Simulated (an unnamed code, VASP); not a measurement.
# WSeS in two plane-wave programs, part 2 of 3

One calculation is typed for both programs; each brings its own data sets. How far apart do they land? The cell is taken from a series of runs on this material, whose earlier steps may have relaxed, scaled, displaced or heated it; both programs get it as it stands.

VASP 6.6.1 and the unnamed code.

So far: The structure; the unnamed code: zone-centre phonons, PBEsol, pair 1.

### Step 3. VASP: zone-centre phonons, PBEsol, pair 1

Level of this step: PBEsol, no spin polarisation; plane waves and PAW (W, S, Se) (VASP).

The same cell, functional and mesh now go to VASP, with its own data sets.

Lines of VASP's logs that name or quote its potential files are left out.

Input file INCAR:

```
SYSTEM = WSeS
PREC = Accurate
ENCUT = 600
EDIFF = 1E-08
NELM = 120
ISMEAR = 0
SIGMA = 0.01
LREAL = .FALSE.
ALGO = Normal
GGA = PS
NBANDS = 15
LASPH = .TRUE.
LORBIT = 11
LWAVE = .FALSE.
LCHARG = .FALSE.
ISIF = 2
LDIPOL = .TRUE.
IDIPOL = 3
DIPOL = 0.5 0.5 0.328
LVHAR = .TRUE.
IBRION = 8
GGA_COMPAT = .FALSE.
EFERMI = MIDGAP
NELMDL = -8
KPAR = 2
```

Input file POSCAR:

```
WSeS
1.0
    3.2390661806      0.0000000000      0.0000000000
   -1.6195330903      2.8051135970      0.0000000000
    0.0000000000      0.0000000000     30.4000000000
W S Se
1 1 1
Direct
    0.3333333333      0.6666666667      0.3297421626
    0.6666666666      0.3333333334      0.3797954308
    0.6666666666      0.3333333334      0.2740150381
```

Input file KPOINTS:

```
Automatic mesh
0
Gamma
12 12 1
0 0 0
```

PAW data sets: W, S and Se (PBE family, release 64).

On the command line:

```bash
> mpirun -np 2 vasp_std
```

Numbers of over 12 decimals in the logs are rounded to 6 here.

The log of the run:

```text
[banner, memory and clock lines left out]
running    2 mpi-ranks, on    1 nodes
 distrk:  each k-point on    1 cores,    2 groups
 distr:  one band on    1 cores,    1 groups

 POSCAR found type information on POSCAR W S Se
 POSCAR found :  3 types and       3 ions
|                                                                             |
|               ----> ADVICE to this user running VASP <----                  |
|                                                                             |
|     You enforced a specific xc type in the INCAR file but a different       |
|     [... a line on the potential file left out ...]
|     I HOPE YOU KNOW WHAT YOU ARE DOING!                                     |
|                                                                             |

 LDA part: xc-table for (Slater+PW92), standard interpolation
 POSCAR, INCAR and KPOINTS ok, starting setup
 FFT: planning ... GRIDC
 FFT: planning ... GRID_SOFT
 FFT: planning ... GRID
 WAVECAR not read
 entering main loop
       N       E                     dE             d eps       ncg     rms          rms(c)
DAV:   1     0.140940288167E+03    0.14094E+03   -0.58480E+03   570   0.927E+02
DAV:   2    -0.705594668406E+01   -0.14800E+03   -0.13801E+03   989   0.160E+02
DAV:   3    -0.251158076110E+02   -0.18060E+02   -0.17898E+02   829   0.722E+01
[... 4 lines left out ...]
DAV:   8    -0.254997995526E+02   -0.60180E-06   -0.60165E-06   764   0.141E-02    0.254E+01
DAV:   9    -0.244875332873E+02    0.10123E+01   -0.26805E+00   890   0.121E+01    0.106E+01
DAV:  10    -0.243469380811E+02    0.14060E+00   -0.10774E+00   773   0.805E+00    0.549E+00
DAV:  11    -0.242685402037E+02    0.78398E-01   -0.16156E-01   724   0.357E+00    0.762E-01
DAV:  12    -0.242674375019E+02    0.11027E-02   -0.28652E-02   801   0.116E+00    0.334E-01
DAV:  13    -0.242659411967E+02    0.14963E-02   -0.55650E-03   780   0.544E-01    0.147E-01
DAV:  14    -0.242658717469E+02    0.69450E-04   -0.47997E-04   794   0.167E-01    0.801E-02
[...]
DAV:  25    -0.242663882187E+02   -0.39375E-05   -0.12777E-07   696   0.107E-03    0.361E-04
DAV:  26    -0.242663894899E+02   -0.12712E-05   -0.17645E-08   665   0.430E-04    0.981E-05
DAV:  27    -0.242663902286E+02   -0.73867E-06   -0.88357E-09   606   0.278E-04    0.114E-04
DAV:  28    -0.242663904140E+02   -0.18545E-06   -0.38402E-11   656   0.115E-04    0.537E-05
DAV:  29    -0.242663906217E+02   -0.20764E-06   -0.12806E-09   538   0.118E-04    0.583E-05
DAV:  30    -0.242663906614E+02   -0.39751E-07    0.40814E-10   628   0.568E-05    0.304E-05
DAV:  31    -0.242663906819E+02   -0.20479E-07    0.57790E-10   551   0.417E-05    0.668E-06
DAV:  32    -0.242663906852E+02   -0.32655E-08    0.66967E-10   593   0.216E-05
   1 F= -.24266391E+02 E0= -.24266391E+02  d E =0.000000E+00
 Linear response reoptimize wavefunctions to high precision
DAV:   1    -0.242663906856E+02   -0.47760E-09    0.69196E-10   586   0.889E-06
DAV:   2    -0.242663906857E+02   -0.22737E-10    0.67969E-10   614   0.335E-06
 Linear response DOF=           6
 Linear response progress:
  Degree of freedom:   1/  6
       N       E                     dE             d eps       ncg     rms          rms(c)
RMM:   1    -0.114900742938E+00   -0.11490E+00   -0.10412E-01  4068   0.178E+00
RMM:   2    -0.110194644665E+00    0.47061E-02   -0.33087E-03  3463   0.362E-01    0.174E-01
RMM:   3    -0.109646669506E+00    0.54798E-03   -0.28854E-04  3536   0.965E-02    0.104E-01
RMM:   4    -0.109462974742E+00    0.18369E-03   -0.33627E-04  3458   0.115E-01    0.138E-02
RMM:   5    -0.109504962942E+00   -0.41988E-04   -0.79775E-06  3904   0.160E-02    0.339E-03
[...]
Linear response progress:
  Degree of freedom:   2/  6
       N       E                     dE             d eps       ncg     rms          rms(c)
RMM:   1    -0.164716729559E+00   -0.16472E+00   -0.13536E-01  1268   0.208E+00
RMM:   2    -0.147932554011E+00    0.16784E-01   -0.69845E-03   965   0.537E-01    0.266E-01
RMM:   3    -0.143722980217E+00    0.42096E-02   -0.11442E-02   963   0.392E-01    0.141E-01
RMM:   4    -0.143078035768E+00    0.64494E-03   -0.84388E-04   936   0.140E-01    0.773E-02
RMM:   5    -0.143142785438E+00   -0.64750E-04   -0.36965E-04   946   0.950E-02    0.391E-02
RMM:   6    -0.143243662077E+00   -0.10088E-03   -0.31249E-05  1010   0.270E-02    0.235E-02
RMM:   7    -0.143366972364E+00   -0.12331E-03   -0.96460E-06   980   0.162E-02    0.704E-03
RMM:   8    -0.143356223257E+00    0.10749E-04   -0.43503E-07   964   0.373E-03    0.351E-03
RMM:   9    -0.143405336833E+00   -0.49114E-04   -0.30295E-06  1004   0.657E-03    0.975E-04
RMM:  10    -0.143415016704E+00   -0.96799E-05   -0.34863E-07  1000   0.209E-03    0.569E-04
RMM:  11    -0.143430896992E+00   -0.15880E-04   -0.67628E-07  1032   0.221E-03    0.342E-04
RMM:  12    -0.143433069536E+00   -0.21725E-05   -0.12364E-07  1068   0.876E-04    0.184E-04
RMM:  13    -0.143436411923E+00   -0.33424E-05   -0.28543E-07  1088   0.101E-03    0.122E-04
[...]
RMM:   6    -0.940036249503E-01    0.21063E-04   -0.36437E-07  3985   0.332E-03    0.241E-03
RMM:   7    -0.940140176198E-01   -0.10393E-04    0.20345E-07  3891   0.148E-03    0.531E-04
RMM:   8    -0.940124455872E-01    0.15720E-05    0.76913E-07  4089   0.354E-04    0.137E-04
RMM:   9    -0.940117695643E-01    0.67602E-06   -0.52555E-08  4065   0.119E-04    0.704E-05
RMM:  10    -0.940117783513E-01   -0.87870E-08   -0.37774E-08  4161   0.598E-05    0.799E-06
 first order change of Fermi-energy   0.95960E-04
 force on displaced ion       2 direction 1 : -10.366  -0.000   0.000
 Linear response progress:
  Degree of freedom:   4/  6
       N       E                     dE             d eps       ncg     rms          rms(c)
RMM:   1    -0.195406801579E+00   -0.19541E+00   -0.19201E-01  1584   0.242E+00
RMM:   2    -0.150738835601E+00    0.44668E-01   -0.12450E-02   966   0.752E-01    0.382E-01
RMM:   3    -0.145978926717E+00    0.47599E-02   -0.14103E-02  1012   0.442E-01    0.303E-01
[... 8 lines left out ...]
RMM:  12    -0.145847823636E+00   -0.36969E-05   -0.89323E-07  1057   0.135E-03    0.164E-04
RMM:  13    -0.145853603959E+00   -0.57803E-05   -0.15234E-06  1070   0.987E-04    0.933E-05
RMM:  14    -0.145851943986E+00    0.16600E-05    0.90481E-08  1099   0.555E-04    0.557E-05
[...]
RMM:  18    -0.145848766696E+00    0.48516E-06    0.43274E-08  1030   0.784E-05    0.589E-06
RMM:  19    -0.145848638367E+00    0.12833E-06   -0.41246E-08  1020   0.659E-05    0.297E-06
RMM:  20    -0.145848596394E+00    0.41973E-07    0.73302E-08  1003   0.605E-05    0.110E-06
RMM:  21    -0.145848640542E+00   -0.44148E-07   -0.47787E-09   993   0.583E-05    0.112E-06
RMM:  22    -0.145848686637E+00   -0.46094E-07    0.22847E-08   954   0.565E-05    0.688E-07
RMM:  23    -0.145848736206E+00   -0.49569E-07    0.59396E-09   950   0.563E-05    0.575E-07
RMM:  24    -0.145848768027E+00   -0.31821E-07    0.80671E-09   887   0.560E-05    0.247E-07
RMM:  25    -0.145848786506E+00   -0.18479E-07    0.68523E-09   910   0.560E-05    0.927E-08
 first order change of Fermi-energy   0.13100E+01
 force on displaced ion       2 direction 3 :   0.000   0.000 -19.427
 Linear response progress:
  Degree of freedom:   5/  6
       N       E                     dE             d eps       ncg     rms          rms(c)
RMM:   1    -0.701106748398E-01   -0.70111E-01    0.38287E-02  5324   0.149E+00
RMM:   2    -0.692635734603E-01    0.84710E-03   -0.17843E-03  3648   0.294E-01    0.947E-02
RMM:   3    -0.693548190362E-01   -0.91246E-04   -0.72351E-05  3716   0.467E-02    0.568E-02
RMM:   4    -0.695043736765E-01   -0.14955E-03   -0.30902E-05  3817   0.321E-02    0.698E-03
RMM:   5    -0.694692620766E-01    0.35112E-04   -0.17012E-07  3876   0.657E-03    0.204E-03
RMM:   6    -0.694591968950E-01    0.10065E-04    0.10725E-07  4050   0.182E-03    0.544E-04
RMM:   7    -0.694625483708E-01   -0.33515E-05    0.61254E-08  3889   0.746E-04    0.156E-04
RMM:   8    -0.694620819752E-01    0.46640E-06    0.10286E-07  4105   0.172E-04    0.306E-05
RMM:   9    -0.694618697275E-01    0.21225E-06   -0.81762E-09  4130   0.603E-05    0.135E-05
RMM:  10    -0.694617547161E-01    0.11501E-06   -0.32761E-08  4033   0.420E-05    0.336E-06
RMM:  11    -0.694617535307E-01    0.11854E-08   -0.45485E-08  4114   0.318E-05    0.264E-06
 first order change of Fermi-energy   0.77548E-04
 force on displaced ion       3 direction 1 :  -9.130  -0.000  -0.000
 Linear response progress:
  Degree of freedom:   6/  6
       N       E                     dE             d eps       ncg     rms          rms(c)
RMM:   1    -0.145678254972E+00   -0.14568E+00    0.79312E-02  1606   0.199E+00
RMM:   2    -0.127315661777E+00    0.18363E-01   -0.11818E-02   990   0.684E-01    0.321E-01
RMM:   3    -0.122872587875E+00    0.44431E-02   -0.13643E-02  1014   0.411E-01    0.229E-01
[... 8 lines left out ...]
RMM:  12    -0.122635698496E+00   -0.70093E-05   -0.79438E-07  1086   0.178E-03    0.274E-04
RMM:  13    -0.122639682796E+00   -0.39843E-05    0.36865E-07  1094   0.777E-04    0.124E-04
RMM:  14    -0.122638733593E+00    0.94920E-06    0.12495E-06  1104   0.674E-04    0.630E-05
[...]
RMM:  19    -0.122634652283E+00    0.10880E-06    0.22877E-09  1024   0.424E-05    0.299E-06
RMM:  20    -0.122634608696E+00    0.43586E-07   -0.23336E-08  1043   0.417E-05    0.234E-06
RMM:  21    -0.122634669861E+00   -0.61164E-07    0.79930E-09   981   0.359E-05    0.161E-06
RMM:  22    -0.122634741882E+00   -0.72021E-07    0.15968E-08   959   0.352E-05    0.108E-06
RMM:  23    -0.122634788863E+00   -0.46982E-07    0.23938E-08   982   0.341E-05    0.602E-07
RMM:  24    -0.122634830595E+00   -0.41732E-07    0.14480E-08   890   0.335E-05    0.599E-07
RMM:  25    -0.122634843022E+00   -0.12427E-07    0.12275E-08   844   0.331E-05    0.383E-07
RMM:  26    -0.122634850987E+00   -0.79646E-08    0.98488E-09   778   0.330E-05    0.305E-07
 first order change of Fermi-energy  -0.15325E+01
 force on displaced ion       3 direction 3 :  -0.000  -0.000 -18.548
 Linear response finished
```

Hardware: 2 MPI ranks of Intel Xeon 6975P-C (Granite Rapids), shared host.

OUTCAR, selected parts (step 3):

```text
ion  position               nearest neighbor table
   1  0.333  0.667  0.330-   2 2.41   2 2.41   2 2.41   3 2.52   3 2.52   3 2.52
   2  0.667  0.333  0.380-   1 2.41   1 2.41   1 2.41
   3  0.667  0.333  0.274-   1 2.52   1 2.52   1 2.52

  LATTYP: Found a hexagonal cell.
 ALAT       =     3.2390661806
 C/A-ratio  =     9.3854210766

 Subroutine GETGRP returns: Found  6 space group operations
 (whereof  6 operations were pure point group operations)

The static configuration has the point symmetry C_3v.

 Found     19 irreducible k-points:

   k-points           NKPTS =     19   k-points in BZ     NKDIM =     19   number of bands    NBANDS=     15

   dimension x,y,z NGX =    28 NGY =   28 NGZ =  250
   dimension x,y,z NGXF=    56 NGYF=   56 NGZF=  500

   ENCUT  =  600.0 eV  44.10 Ry    6.64 a.u.   6.47  6.47 60.72*2*pi/ulx,y,z

   NELECT =      18.0000    total number of electrons

 k-points in reciprocal lattice and weights: Automatic mesh
   0.00000000  0.00000000  0.00000000       0.007
   0.08333333  0.00000000  0.00000000       0.042
   0.16666667  0.00000000  0.00000000       0.042
   0.25000000  0.00000000  0.00000000       0.042
   0.33333333  0.00000000  0.00000000       0.042
   0.41666667  0.00000000  0.00000000       0.042
   0.50000000  0.00000000  0.00000000       0.021
   0.08333333  0.08333333  0.00000000       0.042
   0.16666667  0.08333333  0.00000000       0.083
[...]
0.33333333  0.25000000  0.00000000       0.083
   0.33333333  0.33333333  0.00000000       0.014

 dipolmoment           0.000000      0.000000      0.034143 electrons x Angstroem

 average (electrostatic) potential at core
       1 -48.5987       2 -94.6579       3 -61.2934

  Total       -1.0407333     -1.0407333     -0.0788249      0.0000000      0.0000000      0.0000000
  in kB       -6.0367912     -6.0367912     -0.4572253      0.0000000      0.0000000      0.0000000
  external PRESSURE =      -4.1769359 kB  Pullay stress =       0.0000000 kB

  energy-cutoff  :      600.00
  volume of cell :      276.21
      direct lattice vectors                 reciprocal lattice vectors
     3.239066181  0.000000000  0.000000000     0.308730956  0.178245901  0.000000000
    -1.619533090  2.805113597  0.000000000     0.000000000  0.356491802  0.000000000
     0.000000000  0.000000000 30.400000000     0.000000000  0.000000000  0.032894737

 POSITION                                       TOTAL-FORCE (eV/Angst)
 -----------------------------------------------------------------------------------
     -0.00000      1.87008     10.02416        -0.000000      0.000000      0.012108
      1.61953      0.93504     11.54578         0.000000      0.000000     -0.029078
      1.61953      0.93504      8.33006        -0.000000      0.000000      0.016971
 -----------------------------------------------------------------------------------
    total drift:                                0.000000     -0.000000     -0.000067

 Eigenvectors and eigenvalues of the dynamical matrix
 ----------------------------------------------------

   1 f  =   13.045789 THz    81.969111 2PiTHz  435.160684 cm-1    53.953024 meV
             X         Y         Z           dx          dy          dz
     -0.000000  1.870076 10.024162    -0.000000    0.000000   -0.386096
      1.619533  0.935038 11.545781     0.000000   -0.000000    0.916987
      1.619533  0.935038  8.330057     0.000000   -0.000000    0.100320

   2 f  =    9.868679 THz    62.006738 2PiTHz  329.183693 cm-1    40.813558 meV
             X         Y         Z           dx          dy          dz
     -0.000000  1.870076 10.024162     0.000002    0.463235   -0.000000
      1.619533  0.935038 11.545781    -0.000003   -0.873393   -0.000000
      1.619533  0.935038  8.330057    -0.000001   -0.150329   -0.000000

   3 f  =    9.868679 THz    62.006738 2PiTHz  329.183693 cm-1    40.813558 meV
             X         Y         Z           dx          dy          dz
     -0.000000  1.870076 10.024162     0.463235   -0.000002   -0.000000
      1.619533  0.935038 11.545781    -0.873393    0.000003    0.000000
      1.619533  0.935038  8.330057    -0.150329    0.000001    0.000000

   4 f  =    8.500931 THz    53.412924 2PiTHz  283.560533 cm-1    35.157010 meV
             X         Y         Z           dx          dy          dz
     -0.000000  1.870076 10.024162    -0.000000    0.000000    0.397399
      1.619533  0.935038 11.545781    -0.000000    0.000000    0.263488
      1.619533  0.935038  8.330057     0.000000   -0.000000   -0.879004

   5 f  =    6.060010 THz    38.076167 2PiTHz  202.140181 cm-1    25.062177 meV
             X         Y         Z           dx          dy          dz
     -0.000000  1.870076 10.024162     0.000001    0.402438   -0.000000
      1.619533  0.935038 11.545781     0.000001    0.358435   -0.000000
      1.619533  0.935038  8.330057    -0.000002   -0.842359    0.000000

   6 f  =    6.060010 THz    38.076167 2PiTHz  202.140181 cm-1    25.062177 meV
             X         Y         Z           dx          dy          dz
     -0.000000  1.870076 10.024162     0.402438   -0.000001   -0.000000
      1.619533  0.935038 11.545781     0.358435   -0.000001   -0.000000
      1.619533  0.935038  8.330057    -0.842359    0.000002   -0.000000

   7 f/i=    0.000528 THz     0.003320 2PiTHz    0.017625 cm-1     0.002185 meV
             X         Y         Z           dx          dy          dz
     -0.000000  1.870076 10.024162     0.115961    0.781032   -0.000000
      1.619533  0.935038 11.545781     0.048422    0.326137   -0.000000
      1.619533  0.935038  8.330057     0.076005    0.511914   -0.000000

   8 f/i=    0.000528 THz     0.003320 2PiTHz    0.017625 cm-1     0.002185 meV
             X         Y         Z           dx          dy          dz
     -0.000000  1.870076 10.024162    -0.781032    0.115961   -0.000000
      1.619533  0.935038 11.545781    -0.326137    0.048422   -0.000000
      1.619533  0.935038  8.330057    -0.511914    0.076005   -0.000000

   9 f/i=    0.794646 THz     4.992905 2PiTHz   26.506521 cm-1     3.286388 meV
             X         Y         Z           dx          dy          dz
     -0.000000  1.870076 10.024162     0.000000   -0.000000   -0.832469
      1.619533  0.935038 11.545781     0.000000   -0.000000   -0.299513
      1.619533  0.935038  8.330057     0.000000   -0.000000   -0.466142

 ELASTIC MODULI CONTR FROM IONIC RELAXATION (kBar)
 Direction    XX          YY          ZZ          XY          YZ          ZX
 --------------------------------------------------------------------------------
 XX         -95.1250    -68.6035   -217.0206     -0.0000      3.8387     -0.0000
 YY         -68.6035    -95.1250   -217.0206      0.0000     -3.8387      0.0000
 ZZ        -217.0206   -217.0206   -576.1831     -0.0000      0.0000     -0.0000
 XY          -0.0000      0.0000     -0.0000    -13.2607      0.0000      3.3903
 YZ           3.8387     -3.8387      0.0000      0.0000   -289.0734     -0.0000
 ZX          -0.0000      0.0000     -0.0000      3.3903     -0.0000   -250.8448
 --------------------------------------------------------------------------------

 vacuum level on the upper side and lower side of the slab         2.547         1.867
```

This run has no spin polarisation, so a moment on W, if there is one, isn't seen. The gap is read on the k-mesh alone, so it is an upper bound where the band edges lie off the mesh. Energies printed during the response cycles are not total energies of the cell. The PAW data sets were made with PBE, which is usual practice but a small mismatch for other functionals. The data set W keeps the semicore shell frozen, which is cheaper and a little less accurate.

### Step 4. Comparison

Known differences besides the potentials themselves: fixed occupations in the unnamed code, narrow Gaussian smearing in VASP; the unnamed code cuts the interaction across the vacuum, VASP repeats the sheet with a dipole correction (LDIPOL); the data sets hold 36 valence electrons in the unnamed code (on its PAW soft_1 files) and 18 in VASP; the cutoff is 420 eV in the unnamed code and 600 eV in VASP; the unnamed code makes its cores anew for this functional, VASP keeps those of its PBE data sets. Total energies have different zeros and are not compared.

The two programs side by side:

```
                              quantity  unnamed  VASP  difference
frequency 1 of the sorted lists (cm⁻¹)     0.0  -26.5       +26.5
```

That frequency is where the two lists differ most. Here are all the zone-centre modes by rising frequency (cm⁻¹; imaginary ones negative). Three are rigid translations and should lie at zero:

```
program                                                      modes
 unnamed   0.0, 0.0, 0.0, 201.4, 201.4, 279.5, 327.5, 327.5, 414.9
   VASP  -26.5, 0.0, 0.0, 202.1, 202.1, 283.6, 329.2, 329.2, 435.2
```

Not compared: the zone-centre modes one by one (VASP has an acoustic mode far from zero). Where the cell holds vacuum, a pressure given here is an average over it and none of the material.

### Correction: the dipole correction in a response run

The input of VASP's phonon run in step 3 combines linear response (IBRION = 8) with the dipole correction (LDIPOL). VASP doesn't warn of that, but in this version the combination can spoil the modes that move atoms along the normal. The modes show it: a free slab can be moved in any direction at no cost, so three of them must be zero, yet only two lie within 10 cm⁻¹ of zero.

The rerun leaves the dipole correction out. Changes to INCAR:

```diff
-LDIPOL = .TRUE.
-IDIPOL = 3
-DIPOL = 0.5 0.5 0.328
-LVHAR = .TRUE.
-KPAR = 2
+KPAR = 8
```

KPAR shares the k points among the ranks. The runs side by side:

| run | LDIPOL |
| --- | --- |
| first run | on |
| rerun | off |
| finite displacements | on |

The modes in cm⁻¹, with imaginary ones negative and each column sorted, so that a row need not be the same vibration throughout:

| no. | first run | rerun | finite displacements | unnamed code, unchanged |
| --- | --- | --- | --- | --- |
| 1 | -26.5 | 0.0 | 0.0 | 0.0 |
| 2 | 0.0 | 0.0 | 0.0 | 0.0 |
| 3 | 0.0 | 0.0 | 0.0 | 0.0 |
| 4 | 202.1 | 202.1 | 202.2 | 201.4 |
| 5 | 202.1 | 202.1 | 202.2 | 201.4 |
| 6 | 283.6 | 281.6 | 281.5 | 279.5 |
| 7 | 329.2 | 329.2 | 329.2 | 327.5 |
| 8 | 329.2 | 329.2 | 329.2 | 327.5 |
| 9 | 435.2 | 417.7 | 417.7 | 414.9 |

Finite displacements (IBRION = 6) are an independent check, and do work with the dipole correction. Row by row, the rerun and that check differ by at most 0.1 cm⁻¹. The first run was on 2 MPI ranks of Intel Xeon 6975P-C (Granite Rapids), shared host. The new runs used another build of VASP 6.6.1, on 8 MPI ranks of AMD EPYC (Zen 3) in a virtual machine, shared host.

Other runs of this study shared this setting, and were rerun too (modes are numbered from the lowest):

| run | quantity | first | rerun |
| --- | --- | --- | --- |
| PBEsol phonon run, first cell vector 3.271 Å | mode 1 (cm⁻¹) | -26.5 | 0.0 |
|  | mode 9 (cm⁻¹) | 435.2 | 417.8 |

Row by row, the first run and the rerun differ most at no. 1 (-26.5 against 0.0 cm⁻¹) and no. 9 (435.2 against 417.7 cm⁻¹). Row by row, the rerun and the unnamed code differ by at most 2.9 cm⁻¹. These values supersede the first ones. Other numbers and conclusions above still rest on the first settings, and may be off too.

(Continued in part 3 of 3.)

[Lines on the potential files, build, host, timing and source positions are cut from VASP's logs without a mark.]

[Logs are printed without paths, hosts, clocks, repeated set-up lines and the standing remarks that a program may print on its own settings, such as how far it seeks lower states.]

[Hosts, paths, dates, database ids (printed as entryN), source tags and the programs' standing remarks are cut or masked in the printed files.]

[VASP runs that did not converge can be left out without a line of their own.]
